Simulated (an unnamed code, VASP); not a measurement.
# TiTe2 in two plane-wave programs, part 3 of 3

One calculation is typed for both programs; each brings its own data sets. How far apart do they land? The cell is taken from a series of runs on this material, whose earlier steps may have relaxed, scaled, displaced or heated it; both programs get it as it stands.

VASP 6.6.1 and the unnamed code.

So far: Set-up; the unnamed code: zone-centre phonons, PBE, pair 1; VASP: zone-centre phonons, PBE, pair 1; Comparison.

## Step 5: VASP: zone-centre phonons, PBE, pair 2

Level of this step: PBE, no spin polarisation; plane waves and PAW (Ti_sv, Te) (VASP).

Second derivatives magnify differences that forces hide, and they need a tight electronic threshold.

Contents of INCAR:

```
SYSTEM = TiTe2
PREC = Accurate
ENCUT = 500
EDIFF = 1E-08
NELM = 120
ISMEAR = 0
SIGMA = 0.01
LREAL = .FALSE.
ALGO = Normal
GGA = PE
NBANDS = 18
LASPH = .TRUE.
LORBIT = 11
LWAVE = .FALSE.
LCHARG = .FALSE.
ISIF = 2
LDIPOL = .TRUE.
IDIPOL = 3
DIPOL = 0.5 0.5 0.323
LVHAR = .TRUE.
IBRION = 8
GGA_COMPAT = .FALSE.
EFERMI = MIDGAP
NELMDL = -8
KPAR = 2
```

Contents of POSCAR:

```
TiTe2
1.0
    3.9352620155      0.0000000000      0.0000000000
   -1.9676310077      3.4080368760      0.0000000000
    0.0000000000      0.0000000000     31.0000000000
Ti Te
1 2
Direct
    0.3333333333      0.6666666667      0.3225806452
    0.6666666667      0.3333333333      0.3785897359
    0.6666666667      0.3333333333      0.2665715544
```

Contents of KPOINTS:

```
Automatic mesh
0
Gamma
12 12 1
0 0 0
```

PAW data sets: Ti_sv and Te (PBE family, release 64).

Command:

```console
$ mpirun -np 2 vasp_std
```

Numbers of over 12 decimals in the logs are rounded to 6 here.

The program printed:

```text
[... set-up lines as in an earlier step ...]
 entering main loop
       N       E                     dE             d eps       ncg     rms          rms(c)
DAV:   1     0.146743553853E+03    0.14674E+03   -0.97524E+03   836   0.921E+02
DAV:   2     0.160480679021E+01   -0.14514E+03   -0.14228E+03   912   0.215E+02
DAV:   3    -0.173422413103E+02   -0.18947E+02   -0.18842E+02  1280   0.707E+01
DAV:   4    -0.184329001318E+02   -0.10907E+01   -0.10843E+01   912   0.165E+01
[...]
DAV:  30    -0.157525198925E+02   -0.15557E-06   -0.29362E-10   546   0.204E-04    0.136E-04
DAV:  31    -0.157525200120E+02   -0.11949E-06    0.24727E-10   544   0.127E-04    0.103E-04
DAV:  32    -0.157525200201E+02   -0.80377E-08    0.12669E-09   410   0.805E-05
   1 F= -.15752520E+02 E0= -.15752520E+02  d E =0.000000E+00
 Linear response reoptimize wavefunctions to high precision
DAV:   1    -0.157525200406E+02   -0.20524E-07    0.72641E-10   586   0.153E-04
DAV:   2    -0.157525200406E+02   -0.81855E-11    0.13425E-09   418   0.392E-05
[...]
RMM:  11    -0.435334024920E-01   -0.96618E-07   -0.29541E-07  7126   0.537E-04    0.638E-05
RMM:  12    -0.435334227349E-01   -0.20243E-07    0.47933E-07  7216   0.297E-04    0.259E-05
RMM:  13    -0.435334322441E-01   -0.95092E-08   -0.46138E-08  7206   0.161E-04    0.118E-05
 first order change of Fermi-energy   0.70322E-04
 force on displaced ion       2 direction 1 :  -1.752   0.002   0.003
 Linear response progress:
  Degree of freedom:   4/  4
       N       E                     dE             d eps       ncg     rms          rms(c)
RMM:   1    -0.995677030898E-01   -0.99568E-01   -0.73869E-02  1474   0.192E+00
RMM:   2    -0.751921849120E-01    0.24376E-01   -0.13450E-02  1420   0.494E-01    0.251E-01
RMM:   3    -0.725165883905E-01    0.26756E-02   -0.13534E-02  1400   0.422E-01    0.200E-01
RMM:   4    -0.707537642654E-01    0.17628E-02   -0.18504E-03  1257   0.287E-01    0.969E-02
[...]
RMM:  25    -0.709551619067E-01   -0.32746E-07   -0.12579E-08  1338   0.301E-06    0.529E-07
RMM:  26    -0.709551838338E-01   -0.21927E-07   -0.89376E-09  1263   0.227E-06    0.278E-07
RMM:  27    -0.709551930807E-01   -0.92469E-08   -0.48335E-09   860   0.146E-06    0.184E-07
 first order change of Fermi-energy  -0.17016E+00
 force on displaced ion       2 direction 3 :   0.000   0.000  -3.206
 Linear response finished
```

From OUTCAR (step 5):

```text
  Total       -2.5653673     -2.5653673      0.0393556     -0.0000000     -0.0000000     -0.0000000
  in kB       -9.8859975     -9.8859975      0.1516622     -0.0000000     -0.0000000     -0.0000000
  external PRESSURE =      -6.5401109 kB  Pullay stress =       0.0000000 kB

 POSITION                                       TOTAL-FORCE (eV/Angst)
 -----------------------------------------------------------------------------------
     -0.00000      2.27202     10.00000         0.000000      0.000000     -0.000000
      1.96763      1.13601     11.73628        -0.000000     -0.000000      0.014917
      1.96763      1.13601      8.26372        -0.000000     -0.000000     -0.014917
 -----------------------------------------------------------------------------------
    total drift:                                0.000001     -0.000000     -0.000020

[... 1 part as in an earlier step ...]

[... 1 further part left out ...]
```

## Step 6: unnamed code: zone-centre phonons, PBE, pair 2

The same cell, functional and mesh now go to the unnamed code, which takes its cutoff from its data sets.

The cell is taken from a series of runs on this material, whose earlier steps may have relaxed, scaled, displaced or heated it; both programs get it as it stands.

Contents of input.yaml:

```yaml
crystal:
  lattice:
    - [3.9352620155, 0.0, 0.0]
    - [-1.9676310077, 3.408036876, 0.0]
    - [0.0, 0.0, 31.0]
  atoms:
    - { symbol: Ti, position: [0.3333333333, 0.6666666667, 0.3225806452] }
    - { symbol: Te, position: [0.6666666667, 0.3333333333, 0.3785897359] }
    - { symbol: Te, position: [0.6666666667, 0.3333333333, 0.2665715544] }
  periodic: [true, true, false]
kpoints:
  mp_grid: { grid: [12, 12, 1] }
hamiltonian:
  xc: pbe
  pseudopotentials: { kind: paw, paw: { folder: soft_1 } }
scf:
  occupations: { method: fixed }
output:
  eigenvalues: true
phonons:
  method: dfpt
```

Command:

```console
$ dft run input.yaml --threads 4 --pin off --max-ram 16384MiB --backend cpu --events-out ev --progress --plain --runs-dir out
```

The program printed:

```text
[...]
Crystal: 3 atoms, lattice volume = 415.757 Å³
Basis set: ecut = 420 eV, 8227 PW (Γ), exchange–correlation on 54×54×432 points (8 copies of the dense FFT grid, shifted against one another)
Bands: 27, of which v1, the nominal top of the filled ones, is band 22 counted from 1 (21 counted from 0)
Symmetry: 12 space group operations
[...]
k-point 2: bands = [... 18 lower, -6.5161, -6.3978, -6.0325, -5.6647, -4.6876, -3.4810, -3.4618, -3.3183, ... 1 higher]
  k-point 42: bands = [... 18 lower, -7.9519, -7.4529, -7.1872, -5.8154, -4.9720, -4.0371, -3.7209, -3.2099, ... 1 higher]
[...]
ASR residual: 7.102e-5 → 0.000e0 eV/Å²; symmetrization residual: 2.928e-5 eV/Å²
[...]
ASR residual per site (eV/Å²): 5.20e-5 6.82e-5 7.10e-5
  Γ frequencies (cm⁻¹): 0.00 0.00 0.00 40.35 40.35 144.45 192.81 192.81 218.22
[...]
[key lines of the parts left out:]
SCF converged after 13 iterations
Free energy (F): -16461.417408 eV
Fermi energy:    -5.595018 eV
```

It took 1.8 min on 4 threads of Arm Neoverse V1, shared host; peak memory 1.9 GiB.

## Step 7: Differences

What differs besides the data sets and the points named for the pairs above, as far as they apply: the data sets hold 44 valence electrons in the unnamed code (on its PAW soft_1 files) and 24 in VASP. Total energies have different zeros and are not compared.

Compared:

| quantity | unnamed code | VASP | difference |
| --- | --- | --- | --- |
| frequency 9 of the sorted lists (cm⁻¹) | 218.2 | 348.9 | -130.7 |

That frequency is where the two lists differ most. Here are all the zone-centre modes by rising frequency (cm⁻¹; imaginary ones negative). Three are rigid translations and should lie at zero:

| program | modes |
| --- | --- |
| unnamed code | 0.0, 0.0, 0.0, 40.4, 40.4, 144.4, 192.8, 192.8, 218.2 |
| VASP | -98.1, -0.3, -0.3, 39.9, 39.9, 144.7, 193.6, 193.6, 348.9 |

Not compared: the zone-centre modes one by one (VASP has an acoustic mode far from zero). Where the cell holds vacuum, a pressure given here is an average over it and none of the material.

## Step 8: What came out

* difference in frequency 9 of the sorted lists (zone-centre phonons, PBE, pair 1): -129 cm⁻¹
* difference in frequency 9 of the sorted lists (zone-centre phonons, PBE, pair 2): -131 cm⁻¹

What this shows: The difference in frequency 9 of the sorted lists is -129 cm⁻¹ (zone-centre phonons, PBE, pair 1). The data sets hold unlike numbers of valence electrons (44 in the unnamed code and 24 in VASP), so part of the differences may come from the potentials. What causes the difference of the zone-centre phonons, PBE, pair 1 pair stays open here. What causes the difference of the zone-centre phonons, PBE, pair 2 pair stays open here. 1 further pair of this series is not shown here. Such differences can come from data sets, numerical settings and the points named under the comparisons, not from the functional's error against experiment.

## A fault in the set-up: the dipole correction in a response run

Step 3, named below, is in an earlier part.

The input of VASP's phonon run in step 3 combines linear response (IBRION = 8) with the dipole correction (LDIPOL). VASP doesn't warn of that, but in this version the combination can spoil the modes that move atoms along the normal. The modes show it: a free slab can be moved in any direction at no cost, so three of them must be zero, yet only two lie within 10 cm⁻¹ of zero.

The rerun leaves the dipole correction out. Changes to INCAR:

```diff
-LDIPOL = .TRUE.
-IDIPOL = 3
-DIPOL = 0.5 0.5 0.323
-LVHAR = .TRUE.
-KPAR = 2
+KPAR = 8
```

KPAR shares the k points among the ranks. The runs side by side:

| run | LDIPOL |
| --- | --- |
| first run | on |
| rerun | off |
| finite displacements | on |

The modes in cm⁻¹, with imaginary ones negative and each column sorted, so that a row need not be the same vibration throughout:

| no. | first run | rerun | finite displacements |
| --- | --- | --- | --- |
| 1 | -98.2 | -0.1 | -0.1 |
| 2 | 0.0 | -0.1 | 0.0 |
| 3 | 0.0 | -0.1 | 0.0 |
| 4 | 44.5 | 44.5 | 44.4 |
| 5 | 44.5 | 44.5 | 44.4 |
| 6 | 145.2 | 145.2 | 145.2 |
| 7 | 193.9 | 193.8 | 193.9 |
| 8 | 193.9 | 193.8 | 193.9 |
| 9 | 355.9 | 226.6 | 225.9 |

Finite displacements (IBRION = 6) are an independent check, and do work with the dipole correction. Row by row, the rerun and that check differ by at most 0.8 cm⁻¹. Differences are taken before rounding. The first run was on 2 MPI ranks of Intel Xeon 6975P-C (Granite Rapids), shared host. The new runs used another build of VASP 6.6.1, on 8 MPI ranks of AMD EPYC (Zen 3) in a virtual machine, shared host.

Other runs of this study shared this setting, and were rerun too (modes are numbered from the lowest):

| run | quantity | first | rerun |
| --- | --- | --- | --- |
| PBE phonon run, first cell vector 3.935 Å (step 5) | mode 1 (cm⁻¹) | -98.1 | -0.3 |
|  | mode 9 (cm⁻¹) | 348.9 | 218.6 |

Row by row, the first run and the rerun differ most at no. 1 (-98.2 against -0.1 cm⁻¹) and no. 9 (355.9 against 226.6 cm⁻¹). The new values replace the first ones. The other numbers above are still those of the first settings.

[Lines on the potential files, build, host, timing and source positions are cut from VASP's logs without a mark.]

[Logs are printed without paths, hosts, clocks, repeated set-up lines and the standing remarks that a program may print on its own settings, such as how far it seeks lower states.]

[Hosts, paths, dates, database ids (printed as entryN), source tags and the programs' standing remarks are cut or masked in the printed files.]

[VASP runs that did not converge can be left out without a line of their own.]
